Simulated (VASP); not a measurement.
# BaTiO3: the band gap up a ladder of functionals, part 7 of 7

Aim: the band gap of BaTiO3 at many levels of theory on one cell, with the cost of each. The start is a cell from a database of measured crystal structures.

VASP 6.6.1, plane waves and PAW; the level of theory is named at each step.

So far, least gap on mesh and path (eV): step 2 (bands, level LDA, k 4×4×4) 1.63; step 9 (bands, level HSE06, k 4×4×4) 3.14; step 10 (bands, level HSEsol, k 4×4×4) 3.09; step 12 (bands, level r2SCAN-EpsX, k 4×4×4) 3.32; step 13 (bands, level PBE + SOC) 1.72.

## Step 14: Bands with TB-mBJ + SOC

This step: TB-mBJ, spin-orbit coupling; plane waves and PAW (Ba_sv, Ti_sv, O) (VASP 6.6.1).

INCAR reads:

```
SYSTEM = BaTiO3
PREC = Accurate
ENCUT = 520
EDIFF = 1E-06
NELM = 150
ISMEAR = 0
SIGMA = 0.02
LREAL = .FALSE.
ALGO = Normal
METAGGA = MBJ
LASPH = .TRUE.
LNONCOLLINEAR = .TRUE.
MAGMOM = 0 0 0 0 0 0 0 0 0 0 0 0 0 0 0
NBANDS = 52
GGA_COMPAT = .FALSE.
LSORBIT = .TRUE.
LMAXMIX = 4
LORBIT = 11
LWAVE = .FALSE.
LCHARG = .FALSE.
KPAR = 8
```

POSCAR reads:

```
BaTiO3
1.0
    4.0060000000      0.0000000000      0.0000000000
    0.0000000000      4.0060000000      0.0000000000
    0.0000000000      0.0000000000      4.0060000000
Ba Ti O
1 1 3
Direct
    0.5000000000      0.5000000000      0.5000000000
    0.0000000000      0.0000000000      0.0000000000
    0.5000000000      0.0000000000      0.0000000000
    0.0000000000      0.5000000000      0.0000000000
    0.0000000000      0.0000000000      0.5000000000
```

KPOINTS reads:

```
Automatic mesh
0
Gamma
5 5 5
0 0 0
```

KPOINTS_OPT reads:

```
Line mode
16
Line-mode
Reciprocal
  0.00000000   0.00000000   0.00000000 GAMMA
  0.00000000   0.50000000   0.00000000 X

  0.00000000   0.50000000   0.00000000 X
  0.50000000   0.50000000   0.00000000 M

  0.50000000   0.50000000   0.00000000 M
  0.00000000   0.00000000   0.00000000 GAMMA

  0.00000000   0.00000000   0.00000000 GAMMA
  0.50000000   0.50000000   0.50000000 R

  0.50000000   0.50000000   0.50000000 R
  0.00000000   0.50000000   0.00000000 X

  0.50000000   0.50000000   0.00000000 M
  0.50000000   0.50000000   0.50000000 R
```

The projector-augmented-wave data sets are Ba_sv, Ti_sv and O (PBE family, release 64).

Run with:

```
$ mpirun -np 8 vasp_ncl
```

Numbers of over 12 decimals in the logs are rounded to 6 here.

Log:

```text
[... set-up lines as in an earlier step ...]
 entering main loop
       N       E                     dE             d eps       ncg     rms          rms(c)
DAV:   1     0.995239307109E+03    0.99524E+03   -0.19441E+04  1040   0.164E+03
DAV:   2     0.513734917154E+03   -0.48150E+03   -0.45647E+03  1156   0.475E+02
DAV:   3     0.443574027599E+03   -0.70161E+02   -0.68819E+02  1440   0.181E+02
DAV:   4     0.439065646069E+03   -0.45084E+01   -0.44893E+01  1528   0.435E+01
[...]
DAV:   8     0.451189094607E+03    0.68644E+01   -0.16864E+01  1492   0.283E+01    0.431E+00
DAV:   9     0.450127206346E+03   -0.10619E+01   -0.43344E+00  1360   0.157E+01    0.617E+00
DAV:  10     0.454110423109E+03    0.39832E+01   -0.43508E+00  1424   0.240E+01    0.392E+00
[... 130 further cycles ...]
DAV: 141     0.471011368830E+03    0.22035E+01   -0.10896E+01  1176   0.303E+01    0.645E+00
DAV: 142     0.471612902602E+03    0.60153E+00   -0.19615E+00  1120   0.142E+01    0.429E+00
DAV: 143     0.471352312883E+03   -0.26059E+00   -0.32280E-01  1172   0.601E+00    0.524E+00
DAV: 144     0.470848174744E+03   -0.50414E+00   -0.31092E-01  1196   0.565E+00    0.437E+00
[...]
DAV: 148     0.282163096071E+03    0.72567E+04   -0.85588E+03  1424   0.451E+02    0.501E+01
DAV: 149     0.457687030328E+03    0.17552E+03   -0.23309E+03  1560   0.163E+02    0.559E+01
DAV: 150     0.486176391096E+03    0.28489E+02   -0.14284E+03  1824   0.254E+02
 [... a notice as in an earlier step ...]

   1 F= 0.48617639E+03 E0= 0.48617849E+03  d E =-.420652E-02  mag=     0.0000    -0.0000     0.0000
 Start KPOINTS_OPT (optional k-point list driver)
k-point batch [1-10\96]
       N       E                     dE             ncg
DAV:   1     0.292612217803E+04    0.18668E+04     1040
DAV:   2    -0.199744067805E+04   -0.49236E+04     1212
DAV:   3    -0.265208460699E+04   -0.65464E+03     1320
DAV:   4    -0.270130756162E+04   -0.49223E+02     1408
[...]
DAV:   8    -0.270523132257E+04   -0.80954E-04     1168
DAV:   9    -0.270523132663E+04   -0.40577E-05      788
DAV:  10    -0.270523132689E+04   -0.25543E-06      680
[...]
k-point batch [91-96\96]
       N       E                     dE             ncg
DAV:   1     0.729710384930E+04   -0.72447E+04      624
DAV:   2     0.437373079891E+04   -0.29234E+04      696
DAV:   3     0.393179801356E+04   -0.44193E+03      844
DAV:   4     0.389106915149E+04   -0.40729E+02      892
DAV:   5     0.388916797625E+04   -0.19012E+01      920
DAV:   6     0.388912570978E+04   -0.42266E-01      824
DAV:   7     0.388912420151E+04   -0.15083E-02      964
DAV:   8     0.388912416972E+04   -0.31790E-04      824
DAV:   9     0.388912416879E+04   -0.92915E-06      676
```

The job ended after 9.1 min (8 MPI ranks of AMD EPYC 7R43, shared host; peak memory 3 GiB).

From OUTCAR (step 14):

```text
 k-point     1 :       0.0000    0.0000    0.0000
  band No.  band energies     occupation
    ...
     43      10.6129      1.00000
     44      10.6130      1.00000
     45      10.6240      1.00000
     46      10.6257      1.00000
     47      10.6445      1.00000
     48      10.9137      0.00000
     49      12.6933      0.00000
     50      15.1661      0.00000
     51      26.2678      0.00000
     52      26.7999      0.00000

  Total       28.3193814     28.3193814     28.3193814      0.0000000      0.0000000     -0.0000000
  in kB      705.7672636    705.7672636    705.7672636      0.0000000      0.0000000     -0.0000000
  external PRESSURE =     705.7672636 kB  Pullay stress =       0.0000000 kB

 POSITION                                       TOTAL-FORCE (eV/Angst)
 -----------------------------------------------------------------------------------
      2.00300      2.00300      2.00300         0.000000      0.000000      0.000000
      0.00000      0.00000      0.00000         0.000000      0.000000      0.000000
      2.00300      0.00000      0.00000         0.000000      0.000000      0.000000
      0.00000      2.00300      0.00000         0.000000      0.000000      0.000000
      0.00000      0.00000      2.00300         0.000000      0.000000      0.000000
 -----------------------------------------------------------------------------------
    total drift:                                0.000000     -0.000000     -0.000000

  FREE ENERGIE OF THE ION-ELECTRON SYSTEM (eV)
  ---------------------------------------------------
  free  energy   TOTEN  =       486.1763910961 eV

  energy  without entropy=      486.1805976134  energy(sigma->0) =      486.17849435

 Spin-Orbit-Coupling matrix elements
 Ion:    1  E_soc:     -0.8479865
 Ion:    2  E_soc:     -0.0125424
 Ion:    3  E_soc:     -0.0002289
 Ion:    4  E_soc:     -0.0002289
 Ion:    5  E_soc:     -0.0002289

 magnetization (x)
# of ion       s       p       d       tot
------------------------------------------
    1        0.000   0.000   0.000   0.000
    2       -0.000  -0.000   0.000  -0.000
    3        0.000   0.000   0.000   0.000
    4       -0.000   0.000   0.000   0.000
    5        0.000  -0.000   0.000  -0.000
--------------------------------------------------
tot         -0.000  -0.000   0.000  -0.000

 magnetization (y)
# of ion       s       p       d       tot
------------------------------------------
    1        0.000   0.000   0.000   0.000
    2       -0.000   0.000   0.000   0.000
    3        0.000  -0.000   0.000  -0.000
    4       -0.000   0.000   0.000   0.000
    5        0.000   0.000   0.000   0.000
--------------------------------------------------
tot         -0.000   0.000   0.000   0.000

 magnetization (z)
# of ion       s       p       d       tot
------------------------------------------
    1        0.000   0.000  -0.000  -0.000
    2        0.000   0.000   0.000   0.000
    3        0.000   0.000   0.000   0.000
    4        0.000   0.000   0.000   0.000
    5        0.000  -0.000   0.000  -0.000
--------------------------------------------------
tot          0.000  -0.000  -0.000  -0.000

[... 7 parts as in an earlier step ...]

[... 12 further parts left out ...]
[key lines of the parts left out:]
E-fermi :  10.8164
```

EDIFF was not reached within NELM cycles, so the run counts as unconverged.

## Step 15: The ladder as a table

This step: ladder of functionals on one cell; plane waves and PAW (VASP 6.6.1).

No new run; the numbers come from the runs before.

A gap of 0 means none; cost is the wall time of each run, as given at its step, times its ranks, without the set-up around it. Results by level, by row:

| level | gap (eV) | least direct gap (eV) | pressure (GPa) | cost (core minutes) |
| --- | --- | --- | --- | --- |
| LDA | 1.629 | 1.771 | -7.17 | 4.4 |
| PBEsol | 1.675 | 1.823 | -2.76 | 4.67 |
| PBE | 1.721 | 1.869 | 3.48 | 5.87 |
| r2SCAN | 2.11 | 2.269 | 0.38 | 14.9 |
| AM05 | 1.675 | 1.823 | -2.04 | 4.53 |
| HSE06 | 3.141 | 3.263 | - | 111 |
| HSEsol | 3.088 | 3.211 | - | 117 |
| r2SCAN-EpsX | 3.317 | 3.454 | - | 129 |
| PBE + SOC | 1.719 | 1.824 | 3.41 | 15.3 |

## Step 16: Outcome

| Quantity | Value |
| --- | --- |
| gap, LDA | 1.63 eV |
| gap, PBEsol | 1.68 eV |
| gap, PBE | 1.72 eV |
| gap, r2SCAN | 2.11 eV |
| gap, AM05 | 1.67 eV |
| gap, HSE06 | 3.14 eV |
| gap, HSEsol | 3.09 eV |
| gap, r2SCAN-EpsX | 3.32 eV |
| gap, PBE + SOC | 1.72 eV |

**Reading.** For BaTiO3, without spin-orbit coupling, the functional decides between a gap of 1.63 eV (LDA) and 3.32 eV (r2SCAN-EpsX), while across these levels the cost spans a factor of 29. HSE06 moves the gap by +1.42 eV from PBE, at about 19 times the core time, though on fewer points of the path. On r2SCAN the gap grows with the share of exact exchange: 2.11 eV at none, 3.32 eV at 0.15. Spin-orbit coupling changes the PBE gap by -0.00 eV (the two runs use different meshes). Adding the spin-orbit shift of PBE (-0.00 eV) to levels run without it gives estimates of 3.14 eV for HSE06, 3.09 eV for HSEsol and 3.32 eV for r2SCAN-EpsX; the shift need not carry over unchanged. All levels use one geometry, and one mesh but for spin-orbit runs, kept coarse to afford the hybrids, so no gap here is fully converged. Costs come from a shared host, and the hybrids use PRECFOCK = Fast. Not obtained: TB-mBJ, because the run did not converge. Not obtained: TB-mBJ + SOC, because the run did not converge. These are single-particle gaps of a static lattice, without excitons or temperature.

## Getting the failed run to converge

The band run in step 14 didn't reach self-consistency in the 150 steps that NELM allowed. Late in its longest cycle it stood at:

```text
DAV: 148     0.282163096071E+03    0.72567E+04   -0.85588E+03  1424   0.451E+02    0.501E+01
DAV: 149     0.457687030328E+03    0.17552E+03   -0.23309E+03  1560   0.163E+02    0.559E+01
DAV: 150     0.486176391096E+03    0.28489E+02   -0.14284E+03  1824   0.254E+02
```

VASP says so:

```text
 -----------------------------------------------------------------------------
|                                                                             |
|           W    W    AA    RRRRR   N    N  II  N    N   GGGG   !!!           |
|           W    W   A  A   R    R  NN   N  II  NN   N  G    G  !!!           |
|           W    W  A    A  R    R  N N  N  II  N N  N  G       !!!           |
|           W WW W  AAAAAA  RRRRR   N  N N  II  N  N N  G  GGG   !            |
|           WW  WW  A    A  R   R   N   NN  II  N   NN  G    G                |
|           W    W  A    A  R    R  N    N  II  N    N   GGGG   !!!           |
|                                                                             |
|     The electronic self-consistency was not achieved in the given           |
|     number of steps (NELM). The forces and other quantities evaluated       |
|     might not be reliable so examine the results carefully. If you find     |
|     spurious results, we suggest increasing NELM, if you were close to      |
|     convergence or switching to a different ALGO or adjusting the           |
|     density mixing parameters otherwise.                                    |
|                                                                             |
 -----------------------------------------------------------------------------
```

The new tries, beside the failed run:

| run | outcome | wall time |
| --- | --- | --- |
| first run | not converged after 150 cycles | 9.1 min |
| the same settings | not converged after 150 cycles | 6.7 min |
| gentler mixing of the density and more electronic steps | stopped with an error | 14 min |
| the data sets Ba_sv_GW + Ti_sv_GW + O_GW at 520 eV and more electronic steps | converged after 60 cycles | 3.8 min |

The first run was on 8 MPI ranks of AMD EPYC 7R43 (Zen 3), shared host. The new runs used another build of VASP 6.6.1, on 8 MPI ranks of AMD EPYC (Zen 3) in a virtual machine, shared host. The input that worked differs from the first in these lines:

```diff
-NELM = 150
+NELM = 300
-NBANDS = 52
```

Started by `mpirun -np 8 vasp_ncl`, it ends with:

```text
DAV:  58     0.450408990224E+03   -0.96264E-05   -0.11063E-08   552   0.211E-03    0.180E-04
DAV:  59     0.450408986677E+03   -0.35465E-05   -0.95077E-09   552   0.231E-03    0.171E-04
DAV:  60     0.450408986687E+03    0.10410E-07   -0.83705E-09   536   0.172E-03
   1 F= 0.45040899E+03 E0= 0.45040899E+03  d E =-.138096E-11  mag=     0.0000    -0.0000     0.0000
```

Among its results: gap 2.486 eV. The run that converged has the data sets Ba_sv_GW, Ti_sv_GW and O_GW in place of Ba_sv, Ti_sv and O. Gentler mixing on the first data sets didn't help. The new run's energies have another zero than those of runs on the first data sets. A cycle that is hard to converge can have several self-consistent states close together, and this doesn't show that it found the lowest.

[Lines on the potential files, build, host, timing and source positions are cut from VASP's logs without a mark.]

[Logs are printed without paths, hosts, clocks, repeated set-up lines and the standing remarks that a program may print on its own settings, such as how far it seeks lower states.]

[Hosts, paths, dates, database ids (printed as entryN), source tags and the programs' standing remarks are cut or masked in the printed files.]
